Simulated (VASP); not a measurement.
# Vacuum and the quasiparticle gap of a sheet of MoTe2 monolayer, part 5 of 5 (continued)

How does the G0W0 gap of a single sheet of MoTe2 monolayer depend on the vacuum between its repeats?

VASP 6.6.1, plane waves and PAW; the level of theory is named at each step.

So far, quasiparticle gap on the mesh (eV): step 5 (G0W0, box 12 Å, bands in the sums 256) 1.68; step 8 (G0W0, box 13.5 Å, bands in the sums 288, height 13.5) 1.72; step 11 (G0W0, box 15 Å, bands in the sums 320, height 15) 1.75.

### 15. Ground state with more vacuum, box 24 Å, height 24

This step: PBE, no spin polarisation; plane waves and PAW (Mo_sv_GW, Te_GW) (VASP 6.6.1).

The cell is made 24 Å high around the same sheet, and the chain is run again; the band count grows with the volume, so that the sums reach the same energy.

The input, INCAR:

```
SYSTEM = Te2Mo
PREC = Accurate
ENCUT = 370
EDIFF = 1E-08
NELM = 100
ISMEAR = 0
SIGMA = 0.01
LREAL = .FALSE.
ALGO = Normal
GGA = PE
NBANDS = 19
LASPH = .TRUE.
LORBIT = 11
LWAVE = .TRUE.
LCHARG = .FALSE.
KPAR = 8
```

The input, POSCAR:

```
Te2Mo
1.0
    3.5500000000      0.0000000000      0.0000000000
   -1.7750000000      3.0743901834      0.0000000000
    0.0000000000      0.0000000000     24.0000000000
Mo Te
1 2
Direct
    0.3333333333      0.6666666667      0.5000000000
    0.6666666667      0.3333333333      0.5754382985
    0.6666666667      0.3333333333      0.4245617014
```

KPOINTS is that of step 14.

Command:

```console
> mpirun -np 8 vasp_std
```

The program printed:

```text
[... set-up lines as in an earlier step ...]
 entering main loop
       N       E                     dE             d eps       ncg     rms          rms(c)
DAV:   1     0.174311509840E+03    0.17431E+03   -0.10159E+04   608   0.800E+02
DAV:   2    -0.352517383312E-01   -0.17435E+03   -0.17095E+03   685   0.280E+02
DAV:   3    -0.202573548726E+02   -0.20222E+02   -0.20036E+02   725   0.957E+01
DAV:   4    -0.211450634013E+02   -0.88771E+00   -0.87898E+00   776   0.219E+01
[...]
DAV:  24    -0.188187374762E+02   -0.31817E-07   -0.32425E-10   375   0.125E-04    0.875E-06
DAV:  25    -0.188187375046E+02   -0.28378E-07   -0.17613E-10   335   0.113E-04    0.825E-06
DAV:  26    -0.188187375113E+02   -0.67298E-08   -0.64361E-11   314   0.842E-05
   1 F= -.18818738E+02 E0= -.18818738E+02  d E =-.884776E-28
 writing wavefunctions
```

Run time: 29 s. Hardware: 8 MPI ranks; peak memory 3 GiB; 3.8 min of CPU time.

From OUTCAR (step 15):

```text
  Total       -0.0757273     -0.0757273     -0.1609050     -0.0000000     -0.0000000      0.0000000
  in kB       -0.4631958     -0.4631958     -0.9841957     -0.0000000     -0.0000000      0.0000000
  external PRESSURE =      -0.6368624 kB  Pullay stress =       0.0000000 kB

 POSITION                                       TOTAL-FORCE (eV/Angst)
 -----------------------------------------------------------------------------------
     -0.00000      2.04959     12.00000        -0.000000      0.000000      0.000000
      1.77500      1.02480     13.81052         0.000000     -0.000000     -0.020346
      1.77500      1.02480     10.18948         0.000000      0.000000      0.020346
 -----------------------------------------------------------------------------------
    total drift:                                0.000001     -0.000001      0.000001

  FREE ENERGIE OF THE ION-ELECTRON SYSTEM (eV)
  ---------------------------------------------------
  free  energy   TOTEN  =       -18.8187375113 eV

  energy  without entropy=      -18.8187375113  energy(sigma->0) =      -18.81873751

[... 1 part as in an earlier step ...]

[... 2 further parts left out ...]
[key lines of the parts left out:]
E-fermi :  -1.1220
```

### 16. Empty bands, box 24 Å, height 24

The empty bands are made again, for the run that follows.

The input, INCAR:

```
SYSTEM = Te2Mo
PREC = Accurate
ENCUT = 370
ISMEAR = 0
SIGMA = 0.01
LREAL = .FALSE.
GGA = PE
NBANDS = 512
LASPH = .TRUE.
ALGO = Exact
NELM = 1
LWAVE = .TRUE.
LCHARG = .FALSE.
LOPTICS = .TRUE.
NEDOS = 1000
CSHIFT = 0.1
```

POSCAR is that of step 15.

KPOINTS is that of step 15.

Command:

```console
> mpirun -np 8 vasp_std
```

The program printed:

```text
[banner, memory and clock lines left out]
running    8 mpi-ranks, on    1 nodes
[...]
[... a notice as in an earlier step ...]

 LDA part: xc-table for (Slater+PW92), standard interpolation
 found WAVECAR, reading the header
  number of bands has changed, file:    19 present:   512
  trying to continue reading WAVECAR, but it might fail
 POSCAR, INCAR and KPOINTS ok, starting setup
[...]
reading WAVECAR
 random initialization beyond band           19
 the WAVECAR file was read successfully
 initial charge from wavefunction
 entering main loop
       N       E                     dE             d eps       ncg     rms          rms(c)
DIA:   1    -0.188187375149E+02   -0.18819E+02    0.00000E+00     0   0.000E+00
   1 F= -.18818738E+02 E0= -.18818738E+02  d E =-.296029-118
 writing wavefunctions
 optical routines
 imaginary and real dielectric function
 recalculating local potential from charge density
 direction            1
 direction            2
 direction            3
```

Elapsed: 5.8 min, on 8 MPI ranks; peak memory 6.9 GiB; 46 min of CPU time.

From OUTCAR (step 16):

```text
  Total       -0.0756603     -0.0756603     -0.1608122      0.0000000     -0.0000000      0.0000000
  in kB       -0.4627859     -0.4627859     -0.9836280      0.0000000     -0.0000000      0.0000000
  external PRESSURE =      -0.6363999 kB  Pullay stress =       0.0000000 kB

 POSITION                                       TOTAL-FORCE (eV/Angst)
 -----------------------------------------------------------------------------------
     -0.00000      2.04959     12.00000         0.000000     -0.000000     -0.000000
      1.77500      1.02480     13.81052         0.000000      0.000000     -0.020351
      1.77500      1.02480     10.18948        -0.000000      0.000000      0.020351
 -----------------------------------------------------------------------------------
    total drift:                                0.000001     -0.000001      0.000001

  FREE ENERGIE OF THE ION-ELECTRON SYSTEM (eV)
  ---------------------------------------------------
  free  energy   TOTEN  =       -18.8187375149 eV

  energy  without entropy=      -18.8187375149  energy(sigma->0) =      -18.81873751

[... 1 part as in an earlier step ...]

[... 2 further parts left out ...]
[key lines of the parts left out:]
E-fermi :  -1.0341
```

WAVECAR now holds 512 bands for 26 electrons.

### 17. G0W0, box 24 Å, bands in the sums 512, height 24

This step: G0W0 on PBE, no spin polarisation; plane waves and PAW (Mo_sv_GW, Te_GW) (VASP 6.6.1).

The input, INCAR:

```
SYSTEM = Te2Mo
PREC = Accurate
ENCUT = 370
ISMEAR = 0
SIGMA = 0.01
LREAL = .FALSE.
GGA = PE
NBANDS = 512
LASPH = .TRUE.
ALGO = EVGW0
NELMGW = 1
ENCUTGW = 90
NOMEGA = 48
PRECFOCK = Fast
NBANDSGW = 24
LWAVE = .FALSE.
LCHARG = .FALSE.
```

POSCAR is that of step 16.

KPOINTS is that of step 16.

Command:

```console
> mpirun -np 8 vasp_std
```

The program printed:

```text
[banner, memory and clock lines left out]
running    8 mpi-ranks, on    1 nodes
[...]
[... a notice as in an earlier step ...]

 [... a notice as in an earlier step ...]

 LDA part: xc-table for (Slater+PW92), standard interpolation
 found WAVECAR, reading the header
 POSCAR, INCAR and KPOINTS ok, starting setup
[...]
reading WAVECAR
 the WAVECAR file was read successfully
 initial charge from wavefunction
 available memory per node:     66.61 GB, setting MAXMEM to     68205

 The Fermi energy was updated, please check that it is located mid-gap
 values below the HOMO (VB) or above the LUMO (CB) will cause erroneous energies
 E-fermi :  -0.6516

 calculate exact exchange contribution
 the WAVEDER file was read successfully
 [... a notice as in an earlier step ...]

energies w=
    0.000    0.000    0.884    0.000    1.765    0.000    2.640    0.000
    3.504    0.000    4.357    0.000    5.196    0.000    6.020    0.000
    6.830    0.000    7.625    0.000    8.406    0.000    9.174    0.000
[...]
total number of BLAS operations      34119.60 Gflops
NQ=   8    0.3333    0.1111    0.0000,
|.........|.........|.........|.........|.........|.........|.........|.........
 performed      19534000 updates of chi_q(r,r)
 total number of BLAS operations      40473.30 Gflops
NQ=   9    0.4444    0.1111    0.0000,
|.........|.........|.........|.........|.........|.........|.........|.........
 performed      22133000 updates of chi_q(r,r)
 total number of BLAS operations      45924.18 Gflops
NQ=  10    0.2222    0.2222    0.0000,
|.........|.........|.........|.........|.........|.........|.........|.........
 performed      24732000 updates of chi_q(r,r)
 total number of BLAS operations      51269.11 Gflops
NQ=  11    0.3333    0.2222    0.0000,
|.........|.........|.........|.........|.........|.........|.........|.........
 performed      27773000 updates of chi_q(r,r)
 total number of BLAS operations      57400.97 Gflops
NQ=  12    0.3333    0.3333    0.0000,
|.........|.........|.........|.........|.........|.........|.........|.........
 performed      29389000 updates of chi_q(r,r)
 total number of BLAS operations      60803.52 Gflops
 resolving degeneracies of screened two electron integrals

 calculate QP shifts <psi_nk| G(iteration)W_0 |psi_nk>: iteration 1
 entering main loop
```

Wall time 19 min (8 MPI ranks); peak memory 7.6 GiB; 2.5 h of CPU time.

OUTCAR, selected parts (step 17):

```text
 QP shifts <psi_nk| G(iteration)W_0 |psi_nk>: iteration 1
 for sc-GW calculations column KS-energies equals QP-energies in previous step
 and V_xc(KS)=  KS-energies - (<T + V_ion + V_H > + <T+V_H+V_ion>^1  + <V_x>^1)
 k-point   1 :       0.0000    0.0000    0.0000
  band No.  KS-energies  QP-energies   sigma(KS)   V_xc(KS)     V^pw_x(r,r')   Z            occupation Imag(sigma)
    ...
     10      -2.8296      -3.0492     -15.0791     -14.7796     -16.5512       0.7328       2.0000       0.3701
     11      -2.0644      -2.1742     -15.7661     -15.6175     -16.4943       0.7384       2.0000       0.2361
     12      -2.0644      -2.1742     -15.7661     -15.6175     -16.4943       0.7384       2.0000       0.2361
     13      -1.6629      -1.8507     -14.7236     -14.4691     -15.2670       0.7378       2.0000       0.2234
     14       1.8567       2.4781     -11.8884     -12.7001      -8.5110       0.7655       0.0000      -0.3571
     15       1.8567       2.4781     -11.8884     -12.7001      -8.5110       0.7655       0.0000      -0.3571
     16       2.1286       2.7717     -12.2310     -13.0732      -8.5703       0.7636       0.0000      -0.4468
     17       2.1286       2.7717     -12.2310     -13.0732      -8.5703       0.7636       0.0000      -0.4468
    ...

[... 1 part as in an earlier step ...]

[... 2 further parts left out ...]
[key lines of the parts left out:]
E-fermi :  -0.6516
```

The gap is now 1.894 eV, +211 meV against the lowest cell. Of the change against the lowest cell, +0 meV is already in the starting gap. The sheet keeps a typed, unrelaxed lattice constant, and the Coulomb interaction between its repeats isn't cut. Spin-orbit coupling is left out. VASP warns that the automatic setting of its frequency mesh failed and advises more k points, so the value is in doubt.

### 18. Summary

This step: GW series: G0W0 on PBE; plane waves and PAW (VASP 6.6.1).

This step runs nothing: it gathers the runs above.

Gaps by cell height:

```
cell height (Å)  bands  Kohn-Sham gap at PBE (eV)  quasiparticle gap (eV)  direct quasiparticle gap (eV)  cost (core minutes)
             12    256                       1.09                   1.683                          1.683                51.88
           13.5    288                       1.09                   1.719                          1.719                74.55
             15    320                       1.09                   1.751                          1.751                67.61
             19    408                       1.09                   1.824                          1.824                117.9
             24    512                       1.09                   1.894                          1.894                201.6
```

### 19. What came out

```yaml
g0w0_on_pbe_256_bands_encutgw_90_ev_nomega_48_mesh_9x9x1: 1.090 → 1.683 eV
```

In words: G0W0 gives a quasiparticle gap of 1.683 eV on the mesh in the lowest cell, 0.59 eV over the PBE gap on the same mesh. On mesh and path the starting valence top lies at (0.333, 0.333) and the conduction bottom at (0.333, 0.333), so the starting gap is direct. Both points lie on the GW mesh. From a height of 12 to 24 Å the starting gap changes by +0 meV and the G0W0 gap by +211 meV: the repeated sheets screen one another through the long-range Coulomb interaction, which isn't cut here. A line against one over the height, fitted to all points, misses them by up to 8 meV and gives 2.10 eV at infinite height. Fitted without the tallest cell, the line predicts 1.871 eV for it, against 1.894 eV computed. The in-plane mesh is fixed, and for a sheet its error grows with the height, so the extrapolated value isn't the converged gap of the free sheet. Bands, response cutoff and mesh weren't tested for convergence. Spin-orbit coupling is left out; with Mo and Te in the cell it can split or shift band edges, by an amount that depends on which atoms form them and isn't tested here. VASP warned that the automatic setting of its frequency mesh failed, and advised more k points, in all GW runs. Those values are in doubt. Not tabulated here, as repeats of values shown or as unfit to read for their mesh, reference level or band range: pressures of a box with vacuum or a charge (ground state, ground state with more vacuum, relaxation); gaps (empty bands, relaxation); eps2 curves (empty bands); eps1 curves and static values (empty bands).

### Rerun on a finer frequency grid

Step 14, named below, is in an earlier part.

The log of the run of step 17 flags a fault:

```text
|     Automatic setting of frequency mesh for GW failed. Frequency mesh       |
|     properly not suitable for determining QP energies. Consider             |
|     increasing number of kpoints.                                           |
```

NOMEGA = 48 has to cover frequencies up to 165 eV, and near 10 eV its points are 0.75 eV apart. Its first step, 0.88 eV, is too large beside a starting gap of 1.09 eV. The warning suggests more k points, but the grid itself can be refined on the same mesh. A coarse grid also brings a wide broadening, because the default CSHIFT goes as OMEGAMAX/NOMEGA, and that shifts the quasiparticle levels.

The rerun takes more frequencies, sets the end of the grid's dense part (OMEGAMAX), and fixes CSHIFT so that grid and broadening can be tested one at a time. After a fresh ground state and empty bands, the GW step runs with these changes:

```diff
-NOMEGA = 48
+NOMEGA = 384
+MAXMEM = 1400
+OMEGAMAX = 30
+CSHIFT = 0.2
```

MAXMEM only caps each rank's memory. The series that tests it:

| run | NOMEGA | OMEGAMAX (eV) | CSHIFT (eV) | spacing near 10 eV (eV) | grid warning | gap (eV) | wall time |
| --- | --- | --- | --- | --- | --- | --- | --- |
| first run | 48 | default | default | 0.75 | yes | 1.894 | 19 min |
| the same again | 48 | default | default | 0.75 | yes | 1.894 | 12 min |
| test | 192 | 30 | 0.4 | 0.29 | no | 1.678 | 15 min |
| test | 192 | 30 | 0.2 | 0.29 | no | 1.654 | 15 min |
| rerun | 384 | 30 | 0.2 | 0.15 | no | 1.655 | 18 min |

Doubling the grid from 192 to 384 points moves the gap by 1 meV, and the warning is gone. Halving the broadening from 0.4 to 0.2 eV moves it by 24 meV. The rerun is thus converged in the frequency integration to about 0.02 eV. The first run was on 8 MPI ranks of Intel Xeon Platinum 8259CL at 2.50GHz (Skylake/Cascade Lake), shared host. The new runs used another build of VASP 6.6.1, on 16 MPI ranks of AMD EPYC (Zen 4) in a virtual machine, shared host.

Each of these GW runs was repeated in this way:

| run | first gap (eV) | rerun (eV) | change (eV) | NOMEGA | last doubling (eV) | wall time, on various hosts |
| --- | --- | --- | --- | --- | --- | --- |
| G0W0 on PBE, 256 bands, third cell vector 12.000 Å | 1.683 | 1.520 | -0.163 | 48 → 384 | -0.002 | 5.8 min (8 ranks) → 5.2 min (16 ranks) |
| G0W0 on PBE, 288 bands, third cell vector 13.500 Å | 1.719 | 1.540 | -0.179 | 48 → 384 | -0.001 | 8.3 min (8 ranks) → 5.9 min (16 ranks) |
| G0W0 on PBE, 320 bands, third cell vector 15.000 Å | 1.751 | 1.557 | -0.194 | 48 → 384 | -0.003 | 7.4 min (8 ranks) → 7.4 min (16 ranks) |
| G0W0 on PBE, 408 bands, third cell vector 19.000 Å (step 14) | 1.824 | 1.607 | -0.217 | 48 → 384 | +0.001 | 12 min (8 ranks) → 13 min (12 ranks) |
| G0W0 on PBE, 512 bands, third cell vector 24.000 Å (step 17) | 1.894 | 1.655 | -0.239 | 48 → 384 | +0.001 | 19 min (8 ranks) → 18 min (16 ranks) |

The coarse grids put every gap too high, by 0.16 to 0.24 eV. The reruns' values replace them. The error isn't the same in every run: differences between these gaps change by up to 0.08 eV, so comparisons between the runs should be read from the reruns too. Anything else that rests on VASP's first quasiparticle levels still carries the first grid's error. The reruns keep the bands, response cutoff and k mesh of the first, so they say nothing about convergence in those.

[Lines on the potential files, build, host, timing and source positions are cut from VASP's logs without a mark.]

[Logs are printed without paths, hosts, clocks, repeated set-up lines and the standing remarks that a program may print on its own settings, such as how far it seeks lower states.]

[Hosts, paths, dates, database ids (printed as entryN), source tags and the programs' standing remarks are cut or masked in the printed files.]

[Pressures printed for these runs are not shown converged in the cutoff: they can be off by several GPa and have the wrong sign.]
